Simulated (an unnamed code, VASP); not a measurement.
# Cross-check of Mg2Sc (Mg-Sc-Mg stack, (100) layers) between VASP and the unnamed code, part 2 of 2

One calculation is typed for both programs; each brings its own data sets. How far apart do they land? Of the first pair: The structure shown is the start of the unnamed-code relaxation below; VASP solves that cell, so the two are compared at the walk's first step.

VASP 6.6.1 and the unnamed code.

So far. Step 3 (VASP: single point, PBEsol, start cell, pair 1): The run ends at a pressure of -0.98 GPa, with forces up to 0.49 eV/Å.

### 6. VASP: single point, PBEsol, relaxed cell, pair 2

Level of this step: PBEsol; plane waves and PAW (Mg, Sc_sv) (VASP).

The same cell, functional, mesh and smearing now go to VASP, with its own data sets.

The input, INCAR:

```
SYSTEM = Mg2Sc
PREC = Accurate
ENCUT = 520
EDIFF = 1E-06
NELM = 120
ISMEAR = 0
SIGMA = 0.1
LREAL = .FALSE.
ALGO = Normal
GGA = PS
NBANDS = 13
LASPH = .TRUE.
LORBIT = 11
LWAVE = .FALSE.
LCHARG = .FALSE.
ISIF = 2
LDIPOL = .TRUE.
IDIPOL = 3
DIPOL = 0.5 0.5 0.236
LVHAR = .TRUE.
GGA_COMPAT = .FALSE.
NELMDL = -8
KPAR = 2
```

The input, POSCAR:

```
Mg2Sc
1.0
    3.1711272948      0.0000000000      0.0000000000
    0.0000000000      3.1711272948      0.0000000000
    0.0000000000      0.0000000000     33.0869768474
Mg Sc
2 1
Direct
    0.0000000000      0.0000000000      0.1712834097
    0.0000000000      0.0000000000      0.3015156034
    0.5000000000      0.5000000000      0.2363995066
```

The input, KPOINTS:

```
Automatic mesh
0
Gamma
10 10 1
0 0 0
```

PAW data sets: Mg and Sc_sv (PBE family, release 64).

Run with:

```
$ mpirun -np 2 vasp_std
```

Numbers of over 12 decimals in the logs are rounded to 6 here.

Output:

```text
[banner, memory and clock lines left out]
running    2 mpi-ranks, on    1 nodes
[...]
[... a notice as in an earlier step ...]

 LDA part: xc-table for (Slater+PW92), standard interpolation
 POSCAR, INCAR and KPOINTS ok, starting setup
[...]
entering main loop
       N       E                     dE             d eps       ncg     rms          rms(c)
DAV:   1     0.888059301175E+02    0.88806E+02   -0.62067E+03   802   0.738E+02
DAV:   2    -0.761318258180E+01   -0.96419E+02   -0.93583E+02   765   0.242E+02
DAV:   3    -0.105026197952E+02   -0.28894E+01   -0.27725E+01   854   0.443E+01
DAV:   4    -0.106378715618E+02   -0.13525E+00   -0.13213E+00   785   0.800E+00
[...]
DAV:  22    -0.917175538362E+01   -0.20278E-05   -0.43258E-08   468   0.225E-03    0.280E-04
DAV:  23    -0.917175903069E+01   -0.36471E-05   -0.62757E-08   428   0.147E-03    0.205E-04
DAV:  24    -0.917175968220E+01   -0.65150E-06   -0.16859E-08   408   0.104E-03
   1 F= -.91717597E+01 E0= -.91605823E+01  d E =-.223547E-01
```

From OUTCAR (step 6):

```text
  Total        0.0003657      0.0003657      0.0038533      0.0000000     -0.0000000      0.0000000
  in kB        0.0017609      0.0017609      0.0185549      0.0000000     -0.0000000      0.0000000
  external PRESSURE =       0.0073589 kB  Pullay stress =       0.0000000 kB

 POSITION                                       TOTAL-FORCE (eV/Angst)
 -----------------------------------------------------------------------------------
      0.00000      0.00000      5.66725         0.000000      0.000000     -0.003733
      0.00000      0.00000      9.97624         0.000000      0.000000      0.003733
      1.58556      1.58556      7.82175        -0.000000      0.000000      0.000000
 -----------------------------------------------------------------------------------
    total drift:                                0.000000     -0.000000     -0.000034

  FREE ENERGIE OF THE ION-ELECTRON SYSTEM (eV)
  ---------------------------------------------------
  free  energy   TOTEN  =        -9.1717596822 eV

  energy  without entropy=       -9.1494049615  energy(sigma->0) =       -9.16058232

[... 1 part as in an earlier step ...]

[... 2 further parts left out ...]
[key lines of the parts left out:]
E-fermi :  -1.8034
```

The run ends at a pressure of 0.00 GPa, with forces up to 0.0037 eV/Å.

### 7. Differences

What differs besides the data sets and the points named for the pairs above, as far as they apply: the data sets hold 31 valence electrons in the unnamed code (on its default PAW (the set named soft_2) files) and 15 in VASP. Total energies have different zeros and are not compared.

The largest component of a force difference here is 4 meV/Å. Where the cell holds vacuum, a pressure given here is an average over it and none of the material.

### 8. The unnamed code: relaxation, PBEsol

This run makes the geometry at which the two programs are then compared.

The structure compared here is the end of the unnamed-code relaxation.

The input, input.yaml:

```yaml
crystal:
  lattice:
    - [3.1711272948, 0.0, 0.0]
    - [0.0, 3.1711272948, 0.0]
    - [0.0, 0.0, 33.0869768474]
  atoms:
    - { symbol: Mg, position: [0.0, 0.0, 0.1712834097] }
    - { symbol: Sc, position: [0.5, 0.5, 0.2363995066] }
    - { symbol: Mg, position: [0.0, 0.0, 0.3015156034] }
  periodic: [true, true, false]
kpoints:
  mp_grid: { grid: [8, 8, 1] }
hamiltonian:
  xc: pbesol
scf:
  occupations: { method: methfessel_paxton, width: 0.2 }
output:
  forces: true
  stress: true
  eigenvalues: true
  write_density: true
  write_potential: true
  elf: true
  volumetric_format: npy
relax:
  adjacent_minimum: "off"
  f_tol: 0.001
  max_steps: 60
  cell: { stress_2d_tol: 0.002 }
```

Run with:

```
$ dft run input.yaml --threads 4 --pin off --max-ram 16384MiB --backend cpu --events-out ev --progress --plain --runs-dir out
```

Output:

```text
[...]
Crystal: 3 atoms, lattice volume = 332.724 Å³
Basis set: ecut = 420 eV, 6567 PW (Γ), exchange–correlation on 48×48×450 points (8 copies of the dense FFT grid, shifted against one another)
Bands: 20, of which v1, the nominal top of the filled ones, is band 16 counted from 1 (15 counted from 0)
Symmetry: 16 space group operations
[...]
k-points: 15 of 64
[...]
k-point 14: bands = [... 12 lower, -4.7781, -3.4210, -3.4210, -2.0297, -1.9013, -1.9013, 0.2756, 0.4746]
--- Relaxed structure (4 steps of the walk, 4 accepted, 1 SCFs on fresh bases) ---
[...]
cell:  # Å, volume = 333.7194 Å³
    - [3.175866, 0, 0.0]
    - [0, 3.175866, 0.0]
    - [0.0, 0.0, 33.0869768474]
  atoms:
    - { symbol: Mg, position: [0, 0, 0.171266] }
    - { symbol: Sc, position: [0.5, 0.5, 0.236400] }
    - { symbol: Mg, position: [0, 0, 0.301533] }
[key lines of the parts left out:]
SCF converged after 7 iterations
Free energy (F): -5934.578779 eV
Fermi energy:    -3.164411 eV
P = ½ c Tr σ = 0.0014 N/m
```

The job ended after 10 s (4 threads of Arm Neoverse V1, shared host; peak memory 0.64 GiB).

### 9. VASP: single point, PBEsol, relaxed cell, pair 3

The same cell, functional, mesh and smearing now go to VASP, with its own data sets.

INCAR, as its differences from that of step 6:

```diff
@@ -5,4 +5,4 @@
 NELM = 120
-ISMEAR = 0
-SIGMA = 0.1
+ISMEAR = 1
+SIGMA = 0.2
 LREAL = .FALSE.
```

The input, POSCAR:

```
Mg2Sc
1.0
    3.1758662782      0.0000000000      0.0000000000
    0.0000000000      3.1758662782      0.0000000000
    0.0000000000      0.0000000000     33.0869768474
Mg Sc
2 1
Direct
    0.0000000000      0.0000000000      0.1712655626
    0.0000000000      0.0000000000      0.3015334505
    0.5000000000      0.5000000000      0.2363995066
```

The input, KPOINTS:

```
Automatic mesh
0
Gamma
8 8 1
0 0 0
```

Run with:

```
$ mpirun -np 2 vasp_std
```

Output:

```text
[... set-up lines as in an earlier step ...]
 entering main loop
       N       E                     dE             d eps       ncg     rms          rms(c)
DAV:   1     0.930803830047E+02    0.93080E+02   -0.61779E+03   566   0.740E+02
DAV:   2    -0.718730466826E+01   -0.10027E+03   -0.96705E+02   512   0.251E+02
DAV:   3    -0.104700321628E+02   -0.32827E+01   -0.31155E+01   580   0.478E+01
DAV:   4    -0.106068657917E+02   -0.13683E+00   -0.13332E+00   552   0.794E+00
[...]
DAV:  22    -0.915135374142E+01   -0.37873E-05   -0.53963E-08   335   0.165E-03    0.181E-04
DAV:  23    -0.915135584088E+01   -0.20995E-05   -0.37484E-08   325   0.960E-04    0.108E-04
DAV:  24    -0.915135630025E+01   -0.45938E-06   -0.78512E-09   290   0.754E-04
   1 F= -.91513563E+01 E0= -.91483419E+01  d E =-.904308E-02
```

OUTCAR, selected parts (step 9):

```text
  Total        0.0016954      0.0016954      0.0008455      0.0000000     -0.0000000      0.0000000
  in kB        0.0081397      0.0081397      0.0040595      0.0000000     -0.0000000      0.0000000
  external PRESSURE =       0.0067796 kB  Pullay stress =       0.0000000 kB

 POSITION                                       TOTAL-FORCE (eV/Angst)
 -----------------------------------------------------------------------------------
      0.00000      0.00000      5.66666         0.000000     -0.000000     -0.002969
      0.00000      0.00000      9.97683         0.000000      0.000000      0.002969
      1.58793      1.58793      7.82175         0.000000      0.000000     -0.000000
 -----------------------------------------------------------------------------------
    total drift:                                0.000000     -0.000000     -0.000030

  FREE ENERGIE OF THE ION-ELECTRON SYSTEM (eV)
  ---------------------------------------------------
  free  energy   TOTEN  =        -9.1513563003 eV

  energy  without entropy=       -9.1423132202  energy(sigma->0) =       -9.14834194

[... 3 further parts left out ...]
[key lines of the parts left out:]
E-fermi :  -1.8568
```

The run ends at a pressure of 0.00 GPa, with forces up to 0.0030 eV/Å.

### 10. Comparison

What differs besides the data sets and the points named for the pairs above, as far as they apply: the data sets hold 31 valence electrons in the unnamed code (on its default PAW (the set named soft_2) files) and 15 in VASP. Total energies have different zeros and are not compared.

The largest component of a force difference here is 3 meV/Å. Where the cell holds vacuum, a pressure given here is an average over it and none of the material.

### 11. Results

```
r.m.s. force difference (single point, PBEsol, start cell, pair 1)   : 0.35 % of the r.m.s. force
r.m.s. force difference (single point, PBEsol, relaxed cell, pair 2) : 1.7 meV/Å
r.m.s. force difference (single point, PBEsol, relaxed cell, pair 3) : 1.4 meV/Å
```

The r.m.s. force difference is 1.7 meV/Å (single point, PBEsol, relaxed cell, pair 2), within the 12 meV/Å picked in this series as the mark of a large difference. The data sets hold unlike numbers of valence electrons (31 in the unnamed code and 15 in VASP), so part of the differences may come from the potentials. How closely two codes agree says nothing of how well the functional describes the real material.

[Lines on the potential files, build, host, timing and source positions are cut from VASP's logs without a mark.]

[Logs are printed without paths, hosts, clocks, repeated set-up lines and the standing remarks that a program may print on its own settings, such as how far it seeks lower states.]

[Hosts, paths, dates, database ids (printed as entryN), source tags and the programs' standing remarks are cut or masked in the printed files.]
